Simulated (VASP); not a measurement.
# TePb (Fm-3m) in VASP: dielectric tensor with r2SCAN

Aim: the dielectric tensor of TePb with r2SCAN.

Program: VASP 6.6.1. These are calculated values, not measurements. Logs are shortened: lines on timing, memory, paths and dates and some standing lists are left out, and cuts for length are marked.

### Step 1. The cell of the first run

It takes space group Fm-3m (No. 225, cubic). Conventional cell: a = 6.797 Å, b = 6.797 Å, c = 6.797 Å, α = 90.00°, β = 90.00°, γ = 90.00°. Pb (site symmetry m-3m) has 6 Te at 3.40 Å within 4.5 Å. Within 4.5 Å of Te (site symmetry m-3m) lie 6 Pb at 3.40 Å.

### Step 2. Dielectric tensor, r2SCAN (strain +4.0%)

File INCAR:

```
SYSTEM = TePb
ALGO = Normal ; EDIFF = 1E-8
ENCUT = 520 ; ISIF = 2
ISMEAR = 0 ; LASPH = .True.
LCALCEPS = .True. ; LCHARG = .False.
LMIXTAU = .True. ; LREAL = .False.
LWAVE = .False. ; METAGGA = R2SCAN
NELM = 100 ; PREC = Accurate
SIGMA = 0.01
```

File KPOINTS:

```
k-points
0
Gamma
  6 6 6
  0 0 0
```

File POSCAR:

```
TePb
1.0
    0.0000000000      3.3985503228      3.3985503228
    3.3985503228      0.0000000000      3.3985503228
    3.3985503228      3.3985503228      0.0000000000
Pb Te
1 1
Direct
    0.0000000000      0.0000000000      0.0000000000
    0.5000000000      0.5000000000      0.5000000000
```

Potentials or basis: VASP PAW PBE potentials, release 64 (Pb_d, Te).

Started as:

```sh
$ cat potpaw_PBE.64/Pb_d/POTCAR potpaw_PBE.64/Te/POTCAR > POTCAR
$ mpirun -np 1 vasp_std > vasp.out
```

OUTCAR:

```text
SYSTEM = TePb
   EDIFF = 1E-8
   ENCUT = 520
   ISIF = 2
   ISMEAR = 0
   LASPH = .True.
   LREAL = .False.
   METAGGA = R2SCAN
   NELM = 100
   PREC = Accurate

 ion  position               nearest neighbor table
   1  0.000  0.000  0.000-   2 3.40   2 3.40   2 3.40   2 3.40   2 3.40   2 3.40
   2  0.500  0.500  0.500-   1 3.40   1 3.40   1 3.40   1 3.40   1 3.40   1 3.40

  LATTYP: Found a face centered cubic cell.
 ALAT       =     6.7971006456

  Lattice vectors:

 A1 = (   0.0000000000,   3.3985503228,   3.3985503228)
 A2 = (   3.3985503228,   0.0000000000,   3.3985503228)
 A3 = (   3.3985503228,   3.3985503228,   0.0000000000)

Analysis of symmetry for initial positions (statically):
=====================================================================
 Subroutine PRICEL returns:
 Original cell was already a primitive cell.

 Routine SETGRP: Setting up the symmetry group for a
 face centered cubic supercell.

 Subroutine GETGRP returns: Found 48 space group operations
 (whereof 48 operations were pure point group operations)
 out of a pool of 48 trial point group operations.

The static configuration has the point symmetry O_h .

Analysis of symmetry for dynamics (positions and initial velocities):
=====================================================================
 Subroutine PRICEL returns:
 Original cell was already a primitive cell.

 Routine SETGRP: Setting up the symmetry group for a
 face centered cubic supercell.

 Subroutine GETGRP returns: Found 48 space group operations
 (whereof 48 operations were pure point group operations)
 out of a pool of 48 trial point group operations.

The dynamic configuration has the point symmetry O_h .

 Subroutine INISYM returns: Found 48 space group operations
 (whereof 48 operations are pure point group operations),
 and found     1 'primitive' translations

----------------------------------------------------------------------------------------

                                     Primitive cell

  volume of cell :      78.5075

  direct lattice vectors                    reciprocal lattice vectors
     0.000000000  3.398550323  3.398550323    -0.147121553  0.147121553  0.147121553
     3.398550323  0.000000000  3.398550323     0.147121553 -0.147121553  0.147121553
     3.398550323  3.398550323  0.000000000     0.147121553  0.147121553 -0.147121553

  length of vectors
     4.806275959  4.806275959  4.806275959     0.254822004  0.254822004  0.254822004

  position of ions in fractional coordinates (direct lattice)
     0.000000000  0.000000000  0.000000000
     0.500000000  0.500000000  0.500000000

  ion indices of the primitive-cell ions
   primitive index   ion index
                 1           1
                 2           2

----------------------------------------------------------------------------------------

 KPOINTS: k-points

Automatic generation of k-mesh.
 Grid dimensions read from file:
 generate k-points for:    6    6    6

 Generating k-lattice:

  Cartesian coordinates                     Fractional coordinates (reciprocal lattice)
    -0.024520259  0.024520259  0.024520259     0.166666667  0.000000000  0.000000000
     0.024520259 -0.024520259  0.024520259     0.000000000  0.166666667  0.000000000
     0.024520259  0.024520259 -0.024520259     0.000000000  0.000000000  0.166666667

  Length of vectors
     0.042470334  0.042470334  0.042470334

  Shift w.r.t. Gamma in fractional coordinates (k-lattice)
     0.000000000  0.000000000  0.000000000

 Subroutine IBZKPT returns following result:
 ===========================================

 Found     16 irreducible k-points:

 Following reciprocal coordinates:
            Coordinates               Weight
  0.000000  0.000000  0.000000      1.000000
  0.166667  0.000000  0.000000      8.000000
  0.333333  0.000000  0.000000      8.000000
[... 27 lines left out ...]
   LSORBIT =      F    spin-orbit coupling
   LASPH  =      T    aspherical Exc in radial PAW
   ENCUT  =  520.0 eV  38.22 Ry    6.18 a.u.   8.94  8.94  8.94*2*pi/ulx,y,z
   NELM   =    100;   NELMIN=  2; NELMDL= -5     # of ELM steps
   EDIFF  = 0.1E-07   stopping-criterion for ELM
   LREAL  =      F    real-space projection
   EDIFFG = 0.1E-06   stopping-criterion for IOM
   NSW    =      0    number of steps for IOM
   IBRION =     -1    ionic relax: 0-MD 1-quasi-New 2-CG
   NFREE  =      0    steps in history (QN), initial steepest desc. (CG)
   ISIF   =      2    stress and relaxation
   ISYM   =      2    0-nonsym 1-usesym 2-fastsym
   POTIM  = 0.5000    time-step for ionic-motion
   TEBEG  =    0.0;   TEEND  =   0.0 temperature during run
   PSTRESS=    0.0 pullay stress
   NELECT =      20.0000    total number of electrons
   NUPDOWN=      -1.0000    fix difference up-down
   EMIN   =  10.00;   EMAX   =-10.00  energy-range for DOS
   EFERMI =   0.00;   METHOD = LEGACY
   ISMEAR =     0;   SIGMA  =   0.01  broadening in eV -4-tet -1-fermi 0-gaus
   EFERMI_NEDOS =   21; number of points for ismear=-14 and -15
   IALGO  =     38    algorithm
   IMIX   =      4    mixing-type and parameters
     AMIX     =   0.40;   BMIX     =  1.00
     AMIX_MAG =   1.60;   BMIX_MAG =  1.00
  volume/ion in A,a.u.               =      39.25       264.90
  Fermi-wavevector in a.u.,A,eV,Ry     =   1.037802  1.961161 14.653921  1.077033
  Thomas-Fermi vector in A             =   2.172257
   LORBIT       =      0    0 simple, 1 ext, 2 COOP (PROOUT), +10 PAW based schemes
   METAGGA = R2SCAN    functional components
   LHFCALC =     F    Hartree Fock is set to
   AEXX    =    0.0000 exact exchange contribution
   IVDW    =     0    specifies the selected vdW correction
   LEPSILON=     F    determine dielectric tensor
   LRPA    =     F    only Hartree local field effects (RPA)
   LRPA       =     F
 non-spin polarized calculation
 Gauss-broadening in eV      SIGMA  =   0.01
  energy-cutoff  :      520.00
  volume of cell :       78.51
 maximum number of plane-waves:      2126
   NGX = 17   NGY = 17   NGZ = 17

 Total electronic dipole moment: p[elc]=(    -0.00000    -0.00000    -0.00000 ) |e| Angst

 Total electronic dipole moment: p[elc]=(     0.00001    -0.00000     0.00001 ) |e| Angst

 number of electron      20.0000005 magnetization

 Free energy of the ion-electron system (eV)
  ---------------------------------------------------
  ext. energy  EPLUGINS =         0.00000000
  ---------------------------------------------------
  free energy    TOTEN  =       -82.59222948 eV

  energy without entropy =      -82.59222948  energy(sigma->0) =      -82.59222948

 E-fermi :   3.7152     XC(G=0):  -9.1045

 val. band max:        3.6592792462   @ k =   0.0000   0.0000   0.5000
 cond. band min:   10000.0000000000   @ k =   0.0000   0.0000   0.0000
 fundamental gap:   9996.3407207538
 Fermi energy:         3.7152372361

 k-point     1 :       0.0000    0.0000    0.0000
  band No.  band energies     occupation
      1     -13.5289      2.00000
      2     -13.5287      2.00000
      3     -13.5281      2.00000
      4     -13.5280      2.00000
      5     -13.5280      2.00000
      6      -7.6485      2.00000
      7      -2.3520      2.00000
      8       2.7539      2.00000
      9       2.7539      2.00000
     10       2.7539      2.00000
     11   10000.0000      0.00000
     12   10000.0000      0.00000
     13   10000.0000      0.00000
     14   10000.0000      0.00000
[... 377 lines left out ...]
      1     -13.5398      2.00000
      2     -13.5293      2.00000
      3     -13.5286      2.00000
      4     -13.5219      2.00000
      5     -13.5201      2.00000
      6      -6.9809      2.00000
      7      -3.5682      2.00000
      8       2.2826      2.00000
      9       2.3266      2.00000
     10       2.8623      2.00000
     11   10000.0000      0.00000
     12   10000.0000      0.00000
     13   10000.0000      0.00000
     14   10000.0000      0.00000

 [... further k-points ...]

------------------------ aborting loop because EDIFF is reached ----------------------------------------

            Ionic dipole moment: p[ion]=(   -20.39130   -20.39130   -20.39130 ) |e| Angst

 Total electronic dipole moment: p[elc]=(     0.00034     0.00034     0.07929 ) |e| Angst

 MACROSCOPIC STATIC DIELECTRIC TENSOR (including local field effects)
 ------------------------------------------------------
          19.276384     0.000000     0.000000
          -0.000000    19.276384     0.000000
           0.000000     0.000000    19.276384
 ------------------------------------------------------

 PIEZOELECTRIC TENSOR (including local field effects) (e Angst)
          XX          YY          ZZ          XY          YZ          ZX
  --------------------------------------------------------------------------------
  x     0.00000     0.00000     0.00000     0.00000     0.00000     0.00000
  y     0.00000     0.00000     0.00000     0.00000     0.00000     0.00000
  z     0.00000     0.00000     0.00000     0.00000     0.00000     0.00000

 PIEZOELECTRIC TENSOR (including local field effects) (C/m^2)
          XX          YY          ZZ          XY          YZ          ZX
  --------------------------------------------------------------------------------
  x     0.00000     0.00000     0.00000     0.00000     0.00000     0.00000
  y     0.00000     0.00000     0.00000     0.00000     0.00000     0.00000
  z     0.00000     0.00000     0.00000     0.00000     0.00000     0.00000

 BORN EFFECTIVE CHARGES (including local field effects) (in |e|, cummulative output)
 ---------------------------------------------------------------------------------
 ion    1
    1     5.58438     0.00000     0.00000
    2    -0.00000     5.58438     0.00000
    3    -0.00000    -0.00000     5.58438
 ion    2
    1    -5.58438     0.00000     0.00000
    2     0.00000    -5.58438    -0.00000
    3     0.00000     0.00000    -5.58438

  FORCE on cell =-STRESS in cart. coord.  units (eV):
  Direction    XX          YY          ZZ          XY          YZ          ZX
  --------------------------------------------------------------------------------------
  -------------------------------------------------------------------------------------
  Total       -1.8821000     -1.8821000     -1.8821000      0.0000000      0.0000000      0.0000000
  in kB      -38.4098099    -38.4098099    -38.4098099      0.0000000      0.0000000      0.0000000
  external PRESSURE =     -38.4098099 kB  Pullay stress =       0.0000000 kB

 VOLUME and BASIS-vectors are now :
 -----------------------------------------------------------------------------
  energy-cutoff  :      520.00
  volume of cell :       78.51
      direct lattice vectors                 reciprocal lattice vectors
     0.000000000  3.398550323  3.398550323    -0.147121553  0.147121553  0.147121553
     3.398550323  0.000000000  3.398550323     0.147121553 -0.147121553  0.147121553
     3.398550323  3.398550323  0.000000000     0.147121553  0.147121553 -0.147121553

 POSITION                                       TOTAL-FORCE (eV/Angst)
 -----------------------------------------------------------------------------------
      0.00000      0.00000      0.00000         0.000000     -0.000000      0.000000
      3.39855      3.39855      3.39855         0.000000      0.000000      0.000000
 -----------------------------------------------------------------------------------
    total drift:                                0.000000      0.000000      0.000000

  FREE ENERGIE OF THE ION-ELECTRON SYSTEM (eV)
  ---------------------------------------------------
  free  energy   TOTEN  =       -82.5922294835 eV

  energy  without entropy=      -82.5922294835  energy(sigma->0) =      -82.59222948
```

Wall time 43 min (1 thread of Intel Xeon Platinum 8488C (Sapphire Rapids), shared host); peak memory 0.48 GiB.

What came out:

| Quantity | Value |
| --- | --- |
| Band gap on the k mesh | 1.28 eV |
| Electronic dielectric tensor (diagonal) | 19.28 |
| Born charges (mean of the diagonal) | Pb +5.58; Te -5.58 e |

Electronic dielectric tensor:
```
19.28  0.00  0.00
 0.00 19.28  0.00
 0.00  0.00 19.28
```

Born effective charge tensors (e):
atom 1, Pb
```
5.58 0.00 0.00
0.00 5.58 0.00
0.00 0.00 5.58
```
atom 2, Te
```
-5.58  0.00  0.00
 0.00 -5.58  0.00
 0.00  0.00 -5.58
```

Dipole moments of the cell (e·Å, modulo the quantum; the electronic one includes what the last applied field induces): ionic -20.391, -20.391, -20.391; electronic 0.000, 0.000, 0.079

Caveat: the cell differs from its parent crystal (strain +4.0%); the PAW data sets were made with another functional, which shifts forces and pressure a little; spin-orbit coupling is left out, which moves the levels of the heavy elements. A k mesh can miss the band edges.

Where the log of VASP gives a gap of about 10000 eV, its empty bands hold a placeholder energy. The results here don't use that gap.

A second look at the settings:

There is a warning in the output of the VASP run above:

```
One or more components of EFIELD_PEAD are too large for comfort. In
all probability, you are too near to the onset of Zener tunneling.
Possible SOLUTIONS:
) Choose a smaller electric field.
) Use a less dense grid of k-points.
```

The finite field is too strong for this gap and k mesh. Near the onset of Zener tunnelling the polarised state is no longer stable, and the response needn't be linear. A weaker field also needs a tight EDIFF, as the signal shrinks with it.

The run was repeated with this line in the INCAR, all else as before:

```
EFIELD_PEAD = 0.002 0.002 0.002
```

The warning no longer appears.

|  | first run | second run |
| --- | --- | --- |
| electronic dielectric constant, mean of the diagonal | 19.28 | 19.24 |
| largest Born charge in size, mean of the diagonal (e) | 5.58 | 5.61 |

With the change the largest Born charge rises by 0.03 e. The weaker field's signal is nearer the noise of the electronic convergence, so the difference is a guide to the uncertainty rather than a correction.

Both runs used VASP 6.6.1, the later one in a build with local bug fixes that don't change this comparison. The second took 20 min on one core of an Intel Xeon 6975P-C, on a shared host.
